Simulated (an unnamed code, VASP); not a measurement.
# Cross-check of SiTe2 between VASP and the unnamed code

Wanted: the spread between two codes on one cell, functional and k mesh. The cell is taken from a series of runs on this material, whose earlier steps may have relaxed, scaled, displaced or heated it; both programs get it as it stands.

Program: the unnamed code. Level of theory: plane waves, with VASP 6.6.1 beside it; PBEsol. Results are calculated unless marked as measured.

## Step 1: Starting point

The cell holds 3 atoms: 1 Si and 2 Te. Its edges and angles: a = 3.740 Å, b = 3.684 Å, c = 30.424 Å, α = 90.0°, β = 90.0°, γ = 120.5°. Vacuum lies along c.

## Step 2: unnamed code: zone-centre phonons, PBEsol

The unnamed code runs on its PAW soft_1 files.

Second derivatives magnify differences that forces hide, and they need a tight electronic threshold.

File input.yaml:

```yaml
crystal:
  lattice:
    - [3.7396058904, 0.0, 0.0]
    - [-1.8698029452, 3.1738218272, 0.0]
    - [0.0, 0.0, 30.424]
  atoms:
    - { symbol: Si, position: [0.0, 0.0, 0.328687878] }
    - { symbol: Te, position: [0.3356285668, 0.6712571336, 0.3820984895] }
    - { symbol: Te, position: [0.6643714332, 0.3287428664, 0.2752772665] }
  periodic: [true, true, false]
kpoints:
  mp_grid: { grid: [15, 15, 1] }
hamiltonian:
  xc: pbesol
  pseudopotentials: { kind: paw, paw: { folder: soft_1 }, xc_functional: pbe }
scf:
  occupations: { method: methfessel_paxton, width: 0.2 }
output:
  eigenvalues: true
phonons:
  method: dfpt
```

Launch:

```
dft run input.yaml --threads 8 --pin off --max-ram 16384MiB --backend cpu --events-out ev --progress --plain --runs-dir out
```

Numbers of over 12 decimals in the logs are rounded to 6 here.

Log:

```text
Warning: crystal.symmetry: narrowed to the stabiliser of the run's FFT grids — unitary ops 4 → 2. A phonons.method: dfpt run fills in the rows of the dynamical matrix that it does not solve by its symmetry operations, which is exact only for operations that map its FFT grids onto themselves: filled in by any other, the frequencies could depend on the order in which like atoms are typed, or, by more than the grids' own error, on where the crystal sits among the grids' points. Excluded: 2 operations. The run can therefore solve more perturbations, solve them on more k-points, or both, and cost more. [rest of the remark cut]
Engine: dft, aarch64-unknown-linux-gnu
Pseudopotentials: kind: paw
Pseudopotential: Si, paw, valence charge 4, recommended cutoff 420 eV (normal), soft_1/Si.paw
Pseudopotential: Te, paw, valence charge 16, recommended cutoff 420 eV (normal), soft_1/Te.paw
Functional definition: PBEsol
  exchange = pbesol_x
  correlation = pbesol_c
Crystal: 3 atoms, lattice volume = 361.098 Å³
Basis set: ecut = 420 eV, 7085 PW (Γ), exchange–correlation on 50×50×432 points (8 copies of the dense FFT grid, shifted against one another)
Bands: 22, of which v1, the nominal top of the filled ones, is band 18 counted from 1 (17 counted from 0)
Symmetry: 4 space group operations
k-points: 64 of 225 (irreducible under 2 space group operations, time reversal used)
Non-local potential: Si, projectors of the file, l = 0: 2, l = 1: 2, l = 2: 1
Non-local potential: Te, projectors of the file, l = 0: 2, l = 1: 2, l = 2: 2, l = 3: 1
PAW form: soft (Blöchl's): semilocal exchange-correlation on the pseudo side does not see the compensation charge
PAW frozen core: Si, regenerated for the run's functional, and the local potential with it (the file was generated under x = pbe(κ = 0.804, μ = 0.219515), c = pbe(β = 0.066725))
PAW frozen core: Te, regenerated for the run's functional, and the local potential with it (the file was generated under x = pbe(κ = 0.804, μ = 0.219515), c = pbe(β = 0.066725))
PAW one-centre angular grid: Si, 110 points (default); XC on 64 Gauss nodes
PAW one-centre angular grid: Te, 590 points (default); XC on 64 Gauss nodes
Initial density: superposition of atomic densities (neutral atoms: chi_scale 0, normalization atom)
Initial wavefunctions: pseudopotential atomic-orbital guess
Functional: x = pbesol(κ = 0.804, μ = 0.123457), c = pbesol(β = 0.046)
iter 1 solved again at ethr=1.80e-3 eV; its pass at ethr=3.10e-3 eV (dr2=6.48e-1 eV) is discarded
SCF iter   1: F=—  HF=-14424.692271 eV  |F-HF|=—  |Δ(HF+E_count)|=         —  Δρ=9.99e-3  dr2=6.63e-1  ethr=1.80e-3  ⟨swp⟩=1.5  Hψ=14276  notcnv=0
preconditioner: auto → LDOS  [metal: Δε(μ)=0.026 eV  Ē_g=8.668 eV  σ=0.200 eV  W_gap=0.11  n_scr=16 (ndim 8)  ℏωp=7.8 eV  f_vac=0.746  D(μ)=1.45/eV (n_scr^D=8)  β→1.0]
SCF iter   2: F=—  HF=-14424.602458 eV  |F-HF|=—  |Δ(HF+E_count)|=   8.98e-2  S|Δr|=    0.00e0  Δρ=4.20e-3  dr2=2.31e-1  ethr=1.80e-3  ⟨swp⟩=5.3  Hψ=4114  notcnv=0
SCF iter   3: F=—  HF=-14424.563375 eV  |F-HF|=—  |Δ(HF+E_count)|=   3.91e-2  S|Δr|=    0.00e0  Δρ=1.77e-3  dr2=2.52e-2  ethr=6.41e-4  ⟨swp⟩=3.8  Hψ=4129  notcnv=0
SCF iter   4: F=—  HF=-14424.557869 eV  |F-HF|=—  |Δ(HF+E_count)|=   5.51e-3  S|Δr|=    0.00e0  Δρ=2.92e-4  dr2=7.37e-4  ethr=6.99e-5  ⟨swp⟩=3.7  Hψ=3104  notcnv=0
SCF iter   5: F=—  HF=-14424.557774 eV  |F-HF|=—  |Δ(HF+E_count)|=   9.56e-5  S|Δr|=    0.00e0  Δρ=6.82e-5  dr2=2.70e-5  ethr=2.05e-6  ⟨swp⟩=3.9  Hψ=3213  notcnv=0
SCF iter   6: F=—  HF=-14424.557768 eV  |F-HF|=—  |Δ(HF+E_count)|=   5.42e-6  S|Δr|=    0.00e0  Δρ=1.32e-5  dr2=4.54e-7  ethr=7.49e-8  ⟨swp⟩=3.1  Hψ=3049  notcnv=0
SCF iter   7: F=—  HF=-14424.557815 eV  |F-HF|=—  |Δ(HF+E_count)|=   4.73e-5  S|Δr|=    0.00e0  Δρ=3.27e-6  dr2=3.89e-8  ethr=1.26e-9  ⟨swp⟩=4.3  Hψ=4053  notcnv=0
SCF iter   8: F=—  HF=-14424.557816 eV  |F-HF|=—  |Δ(HF+E_count)|=   6.11e-8  S|Δr|=    0.00e0  Δρ=7.55e-7  dr2=2.24e-9  ethr=1.08e-10  ⟨swp⟩=2.4  Hψ=2787  notcnv=0
SCF iter   9: F=—  HF=-14424.557816 eV  |F-HF|=—  |Δ(HF+E_count)|=   9.01e-9  S|Δr|=    0.00e0  Δρ=2.24e-7  dr2=1.79e-10  ethr=6.22e-12  ⟨swp⟩=3.2  Hψ=3273  notcnv=0
SCF iter  10: F=-14424.557816 eV  HF=-14424.557816 eV  |F-HF|=4.11e-10  |Δ(HF+E_count)|=   2.56e-9  S|Δr|=    0.00e0  Δρ=4.48e-8  dr2=7.98e-12  ethr=1.00e-12  ⟨swp⟩=14.2  Hψ=13277  notcnv=0
SCF 1 converged in 10 iterations: F = -14424.557816 eV  dr2 = 7.98e-12
  greatest PAW one-centre occupation: 0.998 electrons in one spin orbital (limit 2), on the Te atom at site 2 (counted from 0), in its partial waves of l = 2
DFPT response loops at Γ: preconditioner auto → none (partly filled bands, converged f_vac=0.750); β = 0.50; Broyden in place of MSR1
SCF converged after 10 iterations
Stability not checked: this state was not tested for a lower state beside it, because cold or Methfessel-Paxton smearing, or corrected tetrahedra, fill the levels in a way that the test cannot read (fill_not_monotonic; see scf.lower_state_search)
Free energy (F): -14424.557816 eV
Harris-Foulkes:  -14424.557816 eV  (|F-HF|=4.11e-10)
Internal energy: -14424.556892 eV  (E = F + TS)
E sigma→0 (E₀):  -14424.557585 eV
Entropy (-TS):   -0.000924 eV (-0.308 meV/atom)
Fermi energy:    -4.745025 eV
--- Per-component energies (eV) ---
  E_band       = -990.357851
  E_kinetic    = 388.069038
  E_local      = -59995.511638  (includes V_loc(G=0)·N_el)
  E_nonlocal   = 158.304275
  E_hartree    = 29752.693946
  E_xc         = -299.848064
  E_vxc        = -252.750210  (∫ρ·V_xc dr)
  E_paw        = -9684.514871  (= ΣΔE_a)
  E_vpaw       = -793.857255  (= ΣTr[D̂ρ^β])
  E_aug_tail   = 0.000210  (compensation charges beyond the density's cutoff)
  E_ewald      = 25255.469028
  E_core_change = 0.781183  (= ΣΔE_core)
  E_smearing   = -0.000924  (= −TS)
  E_closure    = 0.000000  (closes the sum)
  Σ components = -14424.557816   (vs F -14424.557816, Δ=0.00e0)
--- Band table (eV; the first three rows and the last of 64) ---
  k-point 0: bands = [... 14 lower, -5.3122, -5.0921, -4.6894, -4.5474, -3.1183, -1.4941, -1.3864, -1.2303]
  k-point 1: bands = [... 14 lower, -5.7887, -5.6023, -4.9193, -4.5546, -2.7126, -1.6214 (-1.6214°), -1.3147, -0.9475]
  k-point 2: bands = [... 14 lower, -6.8124, -6.0994, -5.7525, -4.5091, -2.6933, -1.6597 (-1.6597°), -1.0739, -0.5080]
  k-point 63: bands = [... 14 lower, -8.8120, -7.9991, -6.9515, -5.7345, -3.5740, -1.7575, -0.1982, 0.3913]
  ° read free of the cell's end (the report's vacuum.weakly_bound_levels)
--- Phonons (Γ-DFPT): 9 representative perturbations + reference, on 64 of 225 k-points (Σ response iterations 33) ---
  ASR residual: 4.477e-5 → 0.000e0 eV/Å²; symmetrization residual: 1.209e-5 eV/Å²
  The last average, over the group as it would stand without the narrowing to the FFT grids, took up to 2.931e-6 eV/Å² of the zone centre's force constants
  ASR residual per site (eV/Å²): 2.06e-5 3.89e-5 4.48e-5
  Γ frequencies (cm⁻¹): 0.00 0.00 0.00 83.95 84.05 148.34 208.94 211.60 304.66
  non-analytic LO–TO correction: not included (Born effective charges unavailable; polar crystals: no LO–TO splitting at Γ)
```

The job ended after 64 s (8 threads of Arm Neoverse V2, shared host; peak memory 2 GiB).

(Part 1 of 2 ends here.)

[Lines on the potential files, build, host, timing and source positions are cut from VASP's logs without a mark.]

[Logs are printed without paths, hosts, clocks, repeated set-up lines and the standing remarks that a program may print on its own settings, such as how far it seeks lower states.]

[Hosts, paths, dates, database ids (printed as entryN), source tags and the programs' standing remarks are cut or masked in the printed files.]

[VASP runs that did not converge can be left out without a line of their own.]
